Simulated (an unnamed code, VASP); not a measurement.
# Ca2Si in two plane-wave programs

Aim: how closely do two programs agree when they are given the same cell, functional and k mesh? The cell is taken from a series of runs on this material, whose earlier steps may have relaxed, scaled, displaced or heated it; both programs get it as it stands.

Program: the unnamed code. Level of theory: plane waves, with VASP 6.6.1 beside it; zone-centre phonons at LDA. Results are calculated unless marked as measured.

**1. Starting point**

Symmetry: Fm-3m, No. 225, cubic system. Conventional cell: a = 7.072 Å, b = 7.072 Å, c = 7.072 Å, α = 90.00°, β = 90.00°, γ = 90.00°. Nearest to Ca lie 4 Si at 3.06 Å. Si has 8 Ca at 3.06 Å nearest. Farther neighbours are not listed.

**2. VASP: zone-centre phonons, LDA**

Second derivatives magnify differences that forces hide, and they need a tight electronic threshold.

Lines of VASP's logs that name or quote its potential files are left out.

INCAR reads:

```
SYSTEM = Ca2Si
PREC = Accurate
ENCUT = 500
EDIFF = 1E-08
NELM = 120
ISMEAR = 0
SIGMA = 0.01
LREAL = .FALSE.
ALGO = Normal
GGA = CA
NBANDS = 18
LORBIT = 11
LWAVE = .FALSE.
LCHARG = .FALSE.
ISIF = 2
IBRION = 8
LEPSILON = .TRUE.
LASPH = .TRUE.
GGA_COMPAT = .FALSE.
EFERMI = MIDGAP
KPAR = 2
```

POSCAR reads:

```
Ca2Si
1.0
    0.0000000000      3.5358931723      3.5358931723
    3.5358931723      0.0000000000      3.5358931723
    3.5358931723      3.5358931723      0.0000000000
Ca Si
2 1
Direct
    0.7500000000      0.7500000000      0.7500000000
    0.2500000000      0.2500000000      0.2500000000
    0.0000000000      0.0000000000      0.0000000000
```

KPOINTS reads:

```
Automatic mesh
0
Gamma
8 8 8
0 0 0
```

Potentials, in the order of the species: Ca_sv and Si (LDA family, release 64).

The run is started by

```console
mpirun -np 2 vasp_std
```

Numbers of over 12 decimals in the logs are rounded to 6 here.

The log of the run:

```text
[banner, memory and clock lines left out]
running    2 mpi-ranks, on    1 nodes
 distrk:  each k-point on    1 cores,    2 groups
 distr:  one band on    1 cores,    1 groups

 POSCAR found type information on POSCAR CaSi
 POSCAR found :  2 types and       3 ions
 LDA part: xc-table for (Slater(with rela. corr.)+CA(PZ))
 , standard interpolation
 POSCAR, INCAR and KPOINTS ok, starting setup
 FFT: planning ... GRIDC
 FFT: planning ... GRID_SOFT
 FFT: planning ... GRID
 WAVECAR not read
 entering main loop
       N       E                     dE             d eps       ncg     rms          rms(c)
DAV:   1     0.188943748623E+03    0.18894E+03   -0.11632E+04  1044   0.116E+03
DAV:   2    -0.251643763964E+00   -0.18920E+03   -0.18685E+03  1084   0.337E+02
DAV:   3    -0.120656612176E+02   -0.11814E+02   -0.11760E+02  2006   0.636E+01
DAV:   4    -0.125741487380E+02   -0.50849E+00   -0.50787E+00  1454   0.131E+01
DAV:   5    -0.126043893931E+02   -0.30241E-01   -0.30236E-01  1736   0.212E+00    0.567E+00
DAV:   6    -0.119300320736E+02    0.67436E+00   -0.19160E+00  1164   0.373E+00    0.312E+00
DAV:   7    -0.118383864412E+02    0.91646E-01   -0.48260E-01  1508   0.255E+00    0.103E+00
DAV:   8    -0.118293799651E+02    0.90065E-02   -0.63768E-02  1360   0.142E+00    0.204E-01
DAV:   9    -0.118282361373E+02    0.11438E-02   -0.58202E-03  1502   0.367E-01    0.133E-01
DAV:  10    -0.118282397547E+02   -0.36175E-05   -0.82800E-04  1608   0.214E-01    0.345E-02
DAV:  11    -0.118282420869E+02   -0.23322E-05   -0.87432E-05  1570   0.517E-02    0.218E-02
DAV:  12    -0.118282293392E+02    0.12748E-04   -0.63563E-05  1558   0.500E-02    0.268E-03
DAV:  13    -0.118282297535E+02   -0.41433E-06   -0.45708E-06  1748   0.111E-02    0.238E-03
DAV:  14    -0.118282297998E+02   -0.46255E-07   -0.15589E-07  1488   0.264E-03    0.110E-03
DAV:  15    -0.118282297793E+02    0.20466E-07   -0.63793E-08  1322   0.172E-03    0.518E-04
DAV:  16    -0.118282297767E+02    0.25670E-08   -0.84968E-09   940   0.604E-04
   1 F= -.11828230E+02 E0= -.11828230E+02  d E =0.000000E+00
 Linear response reoptimize wavefunctions to high precision
DAV:   1    -0.118282297770E+02   -0.26375E-09   -0.36895E-09  1172   0.361E-04
DAV:   2    -0.118282297771E+02   -0.68212E-10   -0.43873E-10   754   0.115E-04
 Linear response G [H, r] |phi>, progress :
  Direction:   1
       N       E                     dE             d eps       ncg     rms
RMM:   1    -0.665497025535E+02   -0.66550E+02    0.13977E+03  1511   0.229E+02
RMM:   2    -0.814183315127E+02   -0.14869E+02   -0.69922E+01  2030   0.347E+01
RMM:   3    -0.829420030455E+02   -0.15237E+01   -0.12565E+01  2516   0.114E+01
RMM:   4    -0.832060875163E+02   -0.26408E+00   -0.31149E+00  2631   0.414E+00
RMM:   5    -0.832385865005E+02   -0.32499E-01   -0.57503E-01  2630   0.183E+00
RMM:   6    -0.832540228170E+02   -0.15436E-01   -0.22687E-01  2709   0.993E-01
RMM:   7    -0.832562454185E+02   -0.22226E-02   -0.56034E-02  2714   0.516E-01
RMM:   8    -0.832575999768E+02   -0.13546E-02   -0.15569E-02  2717   0.291E-01
RMM:   9    -0.832582193151E+02   -0.61934E-03   -0.17040E-02  2699   0.168E-01
RMM:  10    -0.832585251856E+02   -0.30587E-03   -0.33002E-03  2643   0.106E-01
RMM:  11    -0.832586311033E+02   -0.10592E-03   -0.40243E-03  2605   0.707E-02
RMM:  12    -0.832586698025E+02   -0.38699E-04   -0.16840E-03  2563   0.490E-02
RMM:  13    -0.832587310399E+02   -0.61237E-04   -0.13648E-03  2526   0.363E-02
RMM:  14    -0.832587441486E+02   -0.13109E-04   -0.12353E-03  2478   0.284E-02
RMM:  15    -0.832587680734E+02   -0.23925E-04   -0.12055E-03  2428   0.230E-02
RMM:  16    -0.832587783487E+02   -0.10275E-04   -0.77773E-04  2402   0.197E-02
RMM:  17    -0.832587887217E+02   -0.10373E-04   -0.78496E-04  2381   0.174E-02
RMM:  18    -0.832587911771E+02   -0.24554E-05   -0.51324E-04  2347   0.159E-02
RMM:  19    -0.832587936621E+02   -0.24850E-05   -0.44441E-04  2345   0.148E-02
RMM:  20    -0.832587945314E+02   -0.86925E-06   -0.31028E-04  2339   0.141E-02
RMM:  21    -0.832587938335E+02    0.69787E-06   -0.43608E-04  2350   0.135E-02
RMM:  22    -0.832587947057E+02   -0.87215E-06   -0.22242E-04  2359   0.132E-02
RMM:  23    -0.832587953658E+02   -0.66015E-06   -0.41702E-04  2374   0.128E-02
 Linear response G [H, r] |phi>, progress :
  Direction:   2
       N       E                     dE             d eps       ncg     rms
RMM:   1    -0.688401391022E+02   -0.68840E+02    0.13094E+03  1519   0.222E+02
RMM:   2    -0.794394506753E+02   -0.10599E+02   -0.66900E+01  2052   0.337E+01
RMM:   3    -0.808201358839E+02   -0.13807E+01   -0.12450E+01  2504   0.114E+01
RMM:   4    -0.811027846775E+02   -0.28265E+00   -0.34799E+00  2622   0.426E+00
RMM:   5    -0.811273666707E+02   -0.24582E-01   -0.65169E-01  2617   0.194E+00
RMM:   6    -0.811394638544E+02   -0.12097E-01   -0.22309E-01  2687   0.105E+00
RMM:   7    -0.811431520995E+02   -0.36882E-02   -0.72596E-02  2681   0.577E-01
[...]
RMM:   6    -0.353547605905E+01   -0.54307E-02   -0.25039E-02  5000   0.403E-01    0.529E-02
RMM:   7    -0.353851910772E+01   -0.30430E-02   -0.10238E-02  4777   0.235E-01    0.141E-02
RMM:   8    -0.353924967326E+01   -0.73057E-03   -0.36392E-03  5134   0.120E-01    0.159E-02
RMM:   9    -0.353968254282E+01   -0.43287E-03   -0.14851E-03  5377   0.639E-02    0.669E-03
[...]
RMM:   1    -0.241513291230E+01   -0.24151E+01   -0.11060E+01  4419   0.808E+00
RMM:   2    -0.384907334256E+01   -0.14339E+01   -0.30515E-01  4398   0.214E+00    0.254E+00
RMM:   3    -0.340526412080E+01    0.44381E+00   -0.71964E-01  4136   0.322E+00    0.116E+00
RMM:   4    -0.346400247216E+01   -0.58738E-01   -0.46234E-01  4482   0.257E+00    0.406E-01
RMM:   5    -0.353002966600E+01   -0.66027E-01   -0.64153E-02  4765   0.977E-01    0.104E-01
RMM:   6    -0.353546573623E+01   -0.54361E-02   -0.25016E-02  4987   0.403E-01    0.529E-02
RMM:   7    -0.353851330537E+01   -0.30476E-02   -0.99923E-03  4769   0.235E-01    0.142E-02
RMM:   8    -0.353924563415E+01   -0.73233E-03   -0.36567E-03  5125   0.120E-01    0.159E-02
RMM:   9    -0.353968444831E+01   -0.43881E-03   -0.15905E-03  5369   0.639E-02    0.670E-03
RMM:  10    -0.353968262728E+01    0.18210E-05   -0.98598E-04  5269   0.354E-02    0.485E-03
RMM:  11    -0.353963255207E+01    0.50075E-04   -0.53125E-04  4999   0.221E-02    0.139E-03
RMM:  12    -0.353963726955E+01   -0.47175E-05   -0.23544E-04  5391   0.128E-02    0.144E-03
RMM:  13    -0.353963825088E+01   -0.98133E-06   -0.11382E-04  5496   0.750E-03    0.173E-03
RMM:  14    -0.353962672276E+01    0.11528E-04    0.23885E-05  4804   0.526E-03    0.243E-03
[...]
RMM:  20    -0.353962615135E+01   -0.17659E-05    0.98652E-05  4656   0.152E-03    0.219E-04
RMM:  21    -0.353963100956E+01   -0.48582E-05    0.67096E-05  4729   0.138E-03    0.938E-05
RMM:  22    -0.353963225809E+01   -0.12485E-05    0.64988E-05  4689   0.131E-03    0.342E-05
RMM:  23    -0.353963485207E+01   -0.25940E-05    0.44213E-05  4412   0.126E-03    0.248E-05
RMM:  24    -0.353963446815E+01    0.38392E-06    0.47411E-05  4084   0.124E-03    0.242E-05
RMM:  25    -0.353963432129E+01    0.14686E-06    0.50338E-05  4010   0.123E-03    0.199E-05
RMM:  26    -0.353963468048E+01   -0.35919E-06    0.46287E-05  4061   0.122E-03    0.113E-05
RMM:  27    -0.353963408586E+01    0.59462E-06    0.53645E-05  4051   0.122E-03    0.522E-06
 change of polarisation eV/A/(eV/A) component  3 :     0.434     2.371     6.551
 dielectric tensor                  component  3 :     0.887     4.852    14.407
 Linear response DOF=           2
 Linear response progress:
  Degree of freedom:   1/  2
       N       E                     dE             d eps       ncg     rms          rms(c)
RMM:   1    -0.455496617630E+00   -0.45550E+00    0.22771E+00  3592   0.136E+01
RMM:   2    -0.406285696227E+00    0.49211E-01   -0.16336E-01  5666   0.281E+00    0.163E-01
RMM:   3    -0.407030910474E+00   -0.74521E-03   -0.20609E-02  6718   0.768E-01    0.123E-01
RMM:   4    -0.407643584412E+00   -0.61267E-03   -0.33522E-03  8032   0.295E-01    0.725E-02
RMM:   5    -0.407480011815E+00    0.16357E-03   -0.72407E-04  7833   0.131E-01    0.598E-03
RMM:   6    -0.407503592393E+00   -0.23581E-04   -0.19935E-04  8090   0.601E-02    0.974E-03
RMM:   7    -0.407444022149E+00    0.59570E-04   -0.51466E-05  8111   0.300E-02    0.282E-03
RMM:   8    -0.407443107597E+00    0.91455E-06   -0.25652E-05  8217   0.165E-02    0.218E-03
RMM:   9    -0.407435226957E+00    0.78806E-05   -0.10907E-05  8288   0.987E-03    0.908E-04
RMM:  10    -0.407430225785E+00    0.50012E-05   -0.72720E-06  8402   0.630E-03    0.309E-04
RMM:  11    -0.407430169169E+00    0.56616E-07   -0.65153E-06  8485   0.444E-03    0.350E-04
RMM:  12    -0.407429586403E+00    0.58277E-06   -0.67045E-06  8673   0.348E-03    0.293E-04
RMM:  13    -0.407431109634E+00   -0.15232E-05   -0.39741E-06  7955   0.294E-03    0.487E-04
RMM:  14    -0.407428021039E+00    0.30886E-05   -0.37528E-06  7431   0.267E-03    0.745E-05
[...]
RMM:  21    -0.407428237038E+00    0.19426E-06   -0.11009E-06  7879   0.123E-03    0.514E-05
RMM:  22    -0.407428412349E+00   -0.17531E-06   -0.97026E-07  7959   0.115E-03    0.395E-05
RMM:  23    -0.407428512393E+00   -0.10004E-06   -0.81226E-07  8252   0.106E-03    0.340E-05
RMM:  24    -0.407428527727E+00   -0.15334E-07   -0.71792E-07  8692   0.993E-04    0.407E-05
RMM:  25    -0.407428525526E+00    0.22002E-08   -0.61789E-07  8517   0.933E-04    0.503E-05
RMM:  26    -0.407428567654E+00   -0.42128E-07   -0.54683E-07  8612   0.881E-04    0.522E-05
RMM:  27    -0.407428575249E+00   -0.75951E-08   -0.47100E-07  8756   0.835E-04    0.577E-05
RMM:  28    -0.407428641873E+00   -0.66624E-07   -0.42380E-07  8464   0.798E-04    0.522E-05
 first order change of Fermi-energy   0.87577E-01
 force on displaced ion       1 direction 1 :  -3.566   0.000   0.000
 Born effective charge ion    1 direction 1 :   1.935   0.000   0.000
 Linear response progress:
  Degree of freedom:   2/  2
       N       E                     dE             d eps       ncg     rms          rms(c)
RMM:   1    -0.243650440442E-01   -0.24365E-01   -0.84680E-03  4495   0.629E-01
RMM:   2    -0.213678384551E-01    0.29972E-02   -0.29417E-03  4138   0.203E-01    0.708E-02
RMM:   3    -0.214248524035E-01   -0.57014E-04   -0.67169E-04  3694   0.104E-01    0.333E-02
RMM:   4    -0.216874713794E-01   -0.26262E-03   -0.34085E-04  4062   0.685E-02    0.113E-02
RMM:   5    -0.216652550949E-01    0.22216E-04   -0.58241E-05  4190   0.269E-02    0.372E-03
RMM:   6    -0.216967362362E-01   -0.31481E-04   -0.18184E-05  4236   0.118E-02    0.172E-03
RMM:   7    -0.216915261659E-01    0.52101E-05   -0.25713E-06  4737   0.587E-03    0.814E-04
RMM:   8    -0.216911350546E-01    0.39111E-06   -0.87075E-06  5119   0.266E-03    0.321E-04
RMM:   9    -0.216924763446E-01   -0.13413E-05    0.52597E-06  4822   0.152E-03    0.151E-04
RMM:  10    -0.216927898027E-01   -0.31346E-06    0.12685E-06  5148   0.832E-04    0.421E-05
RMM:  11    -0.216925649809E-01    0.22482E-06    0.16183E-06  5414   0.465E-04    0.228E-05
RMM:  12    -0.216925530082E-01    0.11973E-07   -0.59396E-07  5129   0.298E-04    0.127E-05
RMM:  13    -0.216925667210E-01   -0.13713E-07    0.55297E-07  5180   0.208E-04    0.477E-06
RMM:  14    -0.216925520824E-01    0.14639E-07   -0.18906E-07  5329   0.158E-04    0.791E-06
RMM:  15    -0.216925443133E-01    0.77691E-08    0.26018E-07  5314   0.132E-04    0.235E-06
RMM:  16    -0.216925392462E-01    0.50671E-08   -0.61988E-08  5032   0.117E-04    0.197E-06
 first order change of Fermi-energy   0.27511E-03
 force on displaced ion       3 direction 1 :  -3.657   0.000   0.000
 Born effective charge ion    3 direction 1 :  -3.896   0.000   0.000
 Born effective charges drift removed
 Linear response finished
```

**A fault in the set-up: too coarse a k mesh for the dielectric tensor**

The dielectric tensor of VASP's phonon run in step 2 comes from a 8×8×8 mesh. It converges far more slowly with the k mesh than the energy does, because the transitions with the least energy weigh most and often lie in a small part of the zone. VASP doesn't warn of that, so only denser meshes can show it.

The rerun has a denser mesh (without the modes, to save time). Changes to INCAR:

```diff
-IBRION = 8
-KPAR = 2
+KPAR = 8
```

KPOINTS:

```
Automatic mesh
0
Gamma
24 24 24
0 0 0
```

KPAR shares the k points among the ranks. The runs of the test:

| run | k mesh | ε∞ xx |
| --- | --- | --- |
| first run | 8×8×8 | 14.407 |
| the same again | 8×8×8 | 14.407 |
| test | 12×12×12 | 13.481 |
| test | 16×16×16 | 13.288 |
| rerun | 24×24×24 | 13.236 |

The last two rows agree within 0.052 in ε∞, so these results are converged in this setting to about that. The first run was on 2 MPI ranks of Intel Xeon Platinum 8375C at 2.90GHz (Ice Lake), shared host. The new runs used another build of VASP 6.6.1, on 8 MPI ranks of AMD EPYC (Zen 3) in a virtual machine, shared host.

ε∞ xx goes from 14.407 to 13.236 (-8.1 %). The new values replace the first ones. The other numbers above are still those of the first settings.

(Part 1 of 3 ends here.)

[Lines on the potential files, build, host, timing and source positions are cut from VASP's logs without a mark.]

[Logs are printed without paths, hosts, clocks, repeated set-up lines and the standing remarks that a program may print on its own settings, such as how far it seeks lower states.]

[Hosts, paths, dates, database ids (printed as entryN), source tags and the programs' standing remarks are cut or masked in the printed files.]
